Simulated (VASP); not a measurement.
# GaN (Fm-3m) in VASP: G0W0 quasiparticle levels with PBE

Aim: the G0W0 quasiparticle levels of GaN with PBE.

Everything below comes from runs of VASP 6.6.1. Logs are shortened: lines on timing, memory, paths and dates and some standing lists are left out, and cuts for length are marked.

## Step 1: The cell of the first run

The structure is cubic, space group Fm-3m (No. 225). The conventional cell has a = 4.259 Å, b = 4.259 Å, c = 4.259 Å, α = 90.00°, β = 90.00°, γ = 90.00°. Ga (site symmetry m-3m) has 6 N at 2.13 Å within 2.8 Å. N (site symmetry m-3m) has 6 Ga at 2.13 Å within 2.8 Å.

## Step 2: G0W0 quasiparticle levels, PBE

The input, POSCAR:

```
GaN
1.0
    0.0000000000      2.1296003894      2.1296003894
    2.1296003894      0.0000000000      2.1296003894
    2.1296003894      2.1296003894      0.0000000000
Ga N
1 1
Direct
    0.0000000000      0.0000000000      0.0000000000
    0.5000000000      0.5000000000      0.5000000000
```

The input, INCAR.step1:

```
SYSTEM = GaN
PREC = Accurate
ENCUT = 500
EDIFF = 1E-8
ISMEAR = 0
SIGMA = 0.01
LREAL = .FALSE.
LASPH = .TRUE.
NELM = 60
ALGO = Normal
LWAVE = .TRUE.
LCHARG = .FALSE.
GGA = PE
```

The input, INCAR.step2:

```
SYSTEM = GaN
PREC = Accurate
ENCUT = 500
EDIFF = 1E-8
ISMEAR = 0
SIGMA = 0.01
LREAL = .FALSE.
LASPH = .TRUE.
NELM = 1
ALGO = Exact
LWAVE = .TRUE.
LCHARG = .FALSE.
GGA = PE
NBANDS = 89
LOPTICS = .TRUE.
ISTART = 1
```

The input, INCAR.step3:

```
SYSTEM = GaN
PREC = Accurate
ENCUT = 500
EDIFF = 1E-8
ISMEAR = 0
SIGMA = 0.01
LREAL = .FALSE.
LASPH = .TRUE.
ALGO = EVGW0
LWAVE = .FALSE.
LCHARG = .FALSE.
GGA = PE
NELMGW = 1
NBANDS = 89
ENCUTGW = 150.0
NOMEGA = 48
PRECFOCK = Fast
ISTART = 1
NBANDSGW = 17
```

The input, KPOINTS:

```
regular mesh
0
G
  6 6 6
  0 0 0
```

Potentials or basis: VASP PAW PBE potentials, release 64 (Ga_d_GW, N_GW).

On the command line:

```
$ cat potpaw_PBE.64/Ga_d_GW/POTCAR potpaw_PBE.64/N_GW/POTCAR > POTCAR
$ cp INCAR.step1 INCAR
$ mpirun -np 1 vasp_std > vasp.out
$ cp INCAR.step2 INCAR
$ mpirun -np 1 vasp_std > vasp.out
$ cp INCAR.step3 INCAR
$ mpirun -np 1 vasp_std > vasp.out
```

OUTCAR:

```text
SYSTEM = GaN
   PREC = Accurate
   ENCUT = 500
   EDIFF = 1E-8
   ISMEAR = 0
   LREAL = .FALSE.
   LASPH = .TRUE.
   GGA = PE
   NELMGW = 1
   ENCUTGW = 150.0
   PRECFOCK = Fast
   ISTART = 1

 ion  position               nearest neighbor table
   1  0.000  0.000  0.000-   2 2.13   2 2.13   2 2.13   2 2.13   2 2.13   2 2.13
   2  0.500  0.500  0.500-   1 2.13   1 2.13   1 2.13   1 2.13   1 2.13   1 2.13

  LATTYP: Found a face centered cubic cell.
 ALAT       =     4.2592007788

  Lattice vectors:

 A1 = (   0.0000000000,   2.1296003894,   2.1296003894)
 A2 = (   2.1296003894,   0.0000000000,   2.1296003894)
 A3 = (   2.1296003894,   2.1296003894,   0.0000000000)

Analysis of symmetry for initial positions (statically):
=====================================================================
 Subroutine PRICEL returns:
 Original cell was already a primitive cell.

 Routine SETGRP: Setting up the symmetry group for a
 face centered cubic supercell.

 Subroutine GETGRP returns: Found 48 space group operations
 (whereof 48 operations were pure point group operations)
 out of a pool of 48 trial point group operations.

The static configuration has the point symmetry O_h .

Analysis of symmetry for dynamics (positions and initial velocities):
=====================================================================
 Subroutine PRICEL returns:
 Original cell was already a primitive cell.

 Routine SETGRP: Setting up the symmetry group for a
 face centered cubic supercell.

 Subroutine GETGRP returns: Found 48 space group operations
 (whereof 48 operations were pure point group operations)
 out of a pool of 48 trial point group operations.

The dynamic configuration has the point symmetry O_h .

 Subroutine INISYM returns: Found 48 space group operations
 (whereof 48 operations are pure point group operations),
 and found     1 'primitive' translations

----------------------------------------------------------------------------------------

                                     Primitive cell

  volume of cell :      19.3163

  direct lattice vectors                    reciprocal lattice vectors
     0.000000000  2.129600389  2.129600389    -0.234785832  0.234785832  0.234785832
     2.129600389  0.000000000  2.129600389     0.234785832 -0.234785832  0.234785832
     2.129600389  2.129600389  0.000000000     0.234785832  0.234785832 -0.234785832

  length of vectors
     3.011709753  3.011709753  3.011709753     0.406660991  0.406660991  0.406660991

  position of ions in fractional coordinates (direct lattice)
     0.000000000  0.000000000  0.000000000
     0.500000000  0.500000000  0.500000000

  ion indices of the primitive-cell ions
   primitive index   ion index
                 1           1
                 2           2

----------------------------------------------------------------------------------------

 KPOINTS: regular mesh

Automatic generation of k-mesh.
 Grid dimensions read from file:
 generate k-points for:    6    6    6

 Generating k-lattice:

  Cartesian coordinates                     Fractional coordinates (reciprocal lattice)
    -0.039130972  0.039130972  0.039130972     0.166666667  0.000000000  0.000000000
     0.039130972 -0.039130972  0.039130972     0.000000000  0.166666667  0.000000000
     0.039130972  0.039130972 -0.039130972     0.000000000  0.000000000  0.166666667

  Length of vectors
     0.067776832  0.067776832  0.067776832

  Shift w.r.t. Gamma in fractional coordinates (k-lattice)
     0.000000000  0.000000000  0.000000000

 Subroutine IBZKPT returns following result:
 ===========================================

 Found     16 irreducible k-points:

 Following reciprocal coordinates:
            Coordinates               Weight
  0.000000  0.000000  0.000000      1.000000
  0.166667  0.000000  0.000000      8.000000
  0.333333  0.000000  0.000000      8.000000
  0.500000  0.000000  0.000000      4.000000
  0.166667  0.166667  0.000000      6.000000
  0.333333  0.166667  0.000000     24.000000
[... 8 lines left out ...]
 -0.333333  0.333333  0.166667     24.000000
 -0.333333  0.500000  0.166667     12.000000
   k-points           NKPTS =     16   k-points in BZ     NKDIM =    216   number of bands    NBANDS=     89
   number of dos      NEDOS =    301   number of ions     NIONS =      2
   total plane-waves  NPLWV =  13824
   dimension x,y,z NGX =    24 NGY =   24 NGZ =   24
   dimension x,y,z NGXF=    48 NGYF=   48 NGZF=   48
   ions per type =               1   1
   NGX,Y,Z   is equivalent  to a cutoff of  13.25, 13.25, 13.25 a.u.
   NGXF,Y,Z  is equivalent  to a cutoff of  26.50, 26.50, 26.50 a.u.
 SYSTEM =  GaN
   PREC   = accura    normal or accurate (medium, high low for compatibility)
   ISTART =      1    job   : 0-new  1-cont  2-samecut
   ICHARG =      0    charge: 1-file 2-atom 10-const
   ISPIN  =      1    spin polarized calculation?
   LNONCOLLINEAR =      F non collinear calculations
   LSORBIT =      F    spin-orbit coupling
   LASPH  =      T    aspherical Exc in radial PAW
   ENCUT  =  500.0 eV  36.75 Ry    6.06 a.u.   5.49  5.49  5.49*2*pi/ulx,y,z
   NELM   =     60;   NELMIN=  2; NELMDL=  0     # of ELM steps
   EDIFF  = 0.1E-07   stopping-criterion for ELM
   LREAL  =      F    real-space projection
   EDIFFG = 0.1E-06   stopping-criterion for IOM
   NSW    =      0    number of steps for IOM
   IBRION =     -1    ionic relax: 0-MD 1-quasi-New 2-CG
   NFREE  =      0    steps in history (QN), initial steepest desc. (CG)
   ISIF   =      0    stress and relaxation
   ISYM   =      3    0-nonsym 1-usesym 2-fastsym
   POTIM  = 0.5000    time-step for ionic-motion
   TEBEG  =    0.0;   TEEND  =   0.0 temperature during run
   PSTRESS=    0.0 pullay stress
   NELECT =      18.0000    total number of electrons
   NUPDOWN=      -1.0000    fix difference up-down
   EMIN   =  10.00;   EMAX   =-10.00  energy-range for DOS
   EFERMI =   0.00;   METHOD = LEGACY
   ISMEAR =     0;   SIGMA  =   0.01  broadening in eV -4-tet -1-fermi 0-gaus
   EFERMI_NEDOS =   21; number of points for ismear=-14 and -15
   IALGO  =     38    algorithm
   IMIX   =      4    mixing-type and parameters
     AMIX     =   0.40;   BMIX     =  1.00
     AMIX_MAG =   1.60;   BMIX_MAG =  1.00
  volume/ion in A,a.u.               =       9.66        65.18
  Fermi-wavevector in a.u.,A,eV,Ry     =   1.599033  3.021735 34.788845  2.556908
  Thomas-Fermi vector in A             =   2.696390
   LORBIT       =      0    0 simple, 1 ext, 2 COOP (PROOUT), +10 PAW based schemes
   GGA     = PE    functional components
   LHFCALC =     T    Hartree Fock is set to
   PRECFOCK=fast      Normal, Fast or Accurate (Low or Medium for compatibility)
   ENCUT4O =  -1.0   cutoff for four orbital integrals eV
   NKREDX  =     1    reduce k-point grid by
   NKREDY  =     1    reduce k-point grid by
   NKREDZ  =     1    reduce k-point grid by
   AEXX    =    1.0000 exact exchange contribution
   HFSCREEN=    0.0000 screening length (either q_TF or 0.3 A-1)
   HFSCREENC=   0.0000 screening length for correlation (either q_TF or 0.3 A-1)
   ENCUTFOCK=  -1.0 apply spherical cutoff to Coloumb kernel
   IVDW    =     0    specifies the selected vdW correction
   LEPSILON=     F    determine dielectric tensor
   LRPA    =     F    only Hartree local field effects (RPA)
   LRPAFORCE           =     F    calculate RPA forces
   ENCUTGW             = 150.0    cutoff for response function in eV
   ENCUTGWSOFT         = 120.0    soft cutoff for Coulomb kernel in GW response function in eV
   ENCUTLF             =  -1.0    cutoff for local field effects
   NELMGW              =     1    number of iterations in solving QP/BSE equation
   NELMHF              =     1    number of iterations in the inner HF iteration
   NKREDLFX            =     1    NKREDLFY  =   1   NKREDLFZ  =   1
 non-spin polarized calculation
 Gauss-broadening in eV      SIGMA  =   0.01
  energy-cutoff  :      500.00
  volume of cell :       19.32
 maximum number of plane-waves:       531
 NGX is ok and might be reduce to    24
  NGX = 14; NGY = 14; NGZ = 14
   NGX = 11   NGY = 11   NGZ = 11
 maximum number of plane-waves:        92
 NGX is ok and might be reduce to    14

 QP shifts <psi_nk| G(iteration)W_0 |psi_nk>: iteration 1
 for sc-GW calculations column KS-energies equals QP-energies in previous step
 and V_xc(KS)=  KS-energies - (<T + V_ion + V_H > + <T+V_H+V_ion>^1  + <V_x>^1)

 k-point   1 :       0.0000    0.0000    0.0000
  band No.  KS-energies  QP-energies   sigma(KS)   V_xc(KS)     V^pw_x(r,r')   Z            occupation Imag(sigma)

      1      -9.6657     -10.5459     -15.7895     -14.4968     -24.3031       0.6809       2.0000       1.3901
      2      -6.6717      -9.4478     -25.4703     -21.6586     -35.0107       0.7283       2.0000       0.2050
      3      -6.6717      -9.4478     -25.4703     -21.6586     -35.0107       0.7283       2.0000       0.2050
      4      -6.6717      -9.4478     -25.4703     -21.6586     -35.0107       0.7283       2.0000       0.2050
      5      -6.5822      -9.4066     -25.7204     -21.8488     -35.4568       0.7295       2.0000       0.2550
      6      -6.5822      -9.4066     -25.7204     -21.8488     -35.4568       0.7295       2.0000       0.2550
[... 9 lines left out ...]
     16      22.8880      23.4948     -11.8501     -12.6480      -4.4969       0.7605       0.0000      -0.5342
     17      23.4003      23.4948      -9.0229      -9.1430      -2.5059       0.7867       0.0000      -0.3087

 k-point   2 :       0.1667    0.0000    0.0000
  band No.  KS-energies  QP-energies   sigma(KS)   V_xc(KS)     V^pw_x(r,r')   Z            occupation Imag(sigma)

      1      -9.1466     -10.0179     -15.9417     -14.6637     -24.3457       0.6818       2.0000       1.3254
      2      -6.6884      -9.4555     -25.4011     -21.6024     -34.9294       0.7284       2.0000       0.2101
      3      -6.6683      -9.4510     -25.5065     -21.6854     -35.1173       0.7283       2.0000       0.2287
      4      -6.6683      -9.4510     -25.5065     -21.6854     -35.1173       0.7283       2.0000       0.2287
      5      -6.5907      -9.3976     -25.6533     -21.8047     -35.3237       0.7294       2.0000       0.2380
      6      -6.5907      -9.3976     -25.6533     -21.8047     -35.3237       0.7294       2.0000       0.2380
[... 9 lines left out ...]
     16      23.6748      24.1079     -11.6487     -12.1935      -5.5329       0.7950       0.0000      -0.3660
     17      28.7625      29.0875     -10.3564     -10.7626      -3.4817       0.8000       0.0000      -0.6938

 k-point   3 :       0.3333    0.0000    0.0000
  band No.  KS-energies  QP-energies   sigma(KS)   V_xc(KS)     V^pw_x(r,r')   Z            occupation Imag(sigma)
[... 253 lines left out ...]
      1      -7.8213      -9.7763     -22.0620     -19.2664     -31.4007       0.6993       2.0000       0.6239
      2      -6.7282      -9.4748     -25.2624     -21.4892     -34.8307       0.7279       2.0000       0.2470
      3      -6.6469      -9.4192     -25.4732     -21.6652     -35.1262       0.7280       2.0000       0.2542
      4      -6.6402      -9.3987     -25.3762     -21.5903     -34.8928       0.7286       2.0000       0.2156
      5      -6.4410      -9.2484     -25.7775     -21.9352     -35.3724       0.7306       2.0000       0.2040
      6      -4.5131      -6.1116     -21.4550     -19.2692     -29.8500       0.7313       2.0000       0.6522
[... 9 lines left out ...]
     16      32.8649      33.4819     -10.9322     -11.6924      -3.6635       0.8116       0.0000      -1.1070
     17      34.4873      35.3433     -11.8051     -12.8379      -4.6548       0.8288       0.0000      -1.1951

 k-point  16 :      -0.3333    0.5000    0.1667
  band No.  KS-energies  QP-energies   sigma(KS)   V_xc(KS)     V^pw_x(r,r')   Z            occupation Imag(sigma)

      1      -8.0499      -9.9954     -22.0158     -19.2222     -31.4105       0.6964       2.0000       0.6288
      2      -6.7580      -9.5093     -25.2445     -21.4647     -34.7412       0.7279       2.0000       0.2139
      3      -6.5951      -9.3914     -25.6305     -21.7917     -35.3742       0.7284       2.0000       0.2709
      4      -6.5470      -9.3245     -25.5446     -21.7353     -35.0918       0.7291       2.0000       0.2112
      5      -6.4082      -9.2197     -25.8189     -21.9747     -35.4172       0.7314       2.0000       0.2019
      6      -3.8381      -5.4174     -21.9275     -19.7755     -30.2882       0.7339       2.0000       0.6125
[... 9 lines left out ...]
     16      34.1232      35.1329     -13.0888     -14.2992      -5.8622       0.8342       0.0000      -1.4437
     17      36.0526      37.0704     -13.0803     -14.3228      -5.0351       0.8192       0.0000      -1.7533
```

It took 5.2 min on 1 thread of Intel Xeon 6975P-C, shared host; peak memory 0.4 GiB.

What came out:

| Quantity | Value |
| --- | --- |
| Band gap on the k mesh, mean-field level | 0.43 eV, indirect (least direct gap 2.46 eV) |
| Quasiparticle gap | 1.25 eV |
| Least direct quasiparticle gap | 3.44 eV |

Caveat: the k points lie up to 0.43 Å⁻¹ apart; screening cutoff and mesh are small and nothing is extrapolated, so the quasiparticle values aren't converged.

A closer look at the VASP input:

There is a warning in the output of the VASP run above:

```
Automatic setting of frequency mesh for GW failed. Frequency mesh
properly not suitable for determining QP energies. Consider
increasing number of kpoints.
```

The frequency grid, with NOMEGA = 48 and OMEGAMAX left to VASP, is too coarse for a Kohn–Sham gap of 0.43 eV. The warning speaks of k-points, but it appears when OMEGAMAX/NOMEGA is more than about half the Kohn–Sham gap, and a denser frequency grid ends it on the same k mesh.

So the calculation was run again with these lines in the INCAR, and nothing else changed:

```
NOMEGA = 160
OMEGAMAX = 30
```

The warning no longer appears. A third run, with NOMEGA = 256, tests whether that is enough.

|  | first run | second run | third run |
| --- | --- | --- | --- |
| quasiparticle gap (eV) | 1.25 | 1.26 | 1.26 |
| least direct quasiparticle gap (eV) | 3.44 | 3.41 | 3.40 |

Here the coarse grid did little harm: the three values of the gap lie within 0.01 eV, and those of the direct gap within 0.04 eV. That could only be known by checking. The k mesh, the bands and the response cutoff are unchanged, so this says nothing about their convergence.

All runs used VASP 6.6.1, the later ones in a build with local bug fixes that don't change this comparison. The second took 198 s on one core of an Intel Xeon 6975P-C, on a shared host.
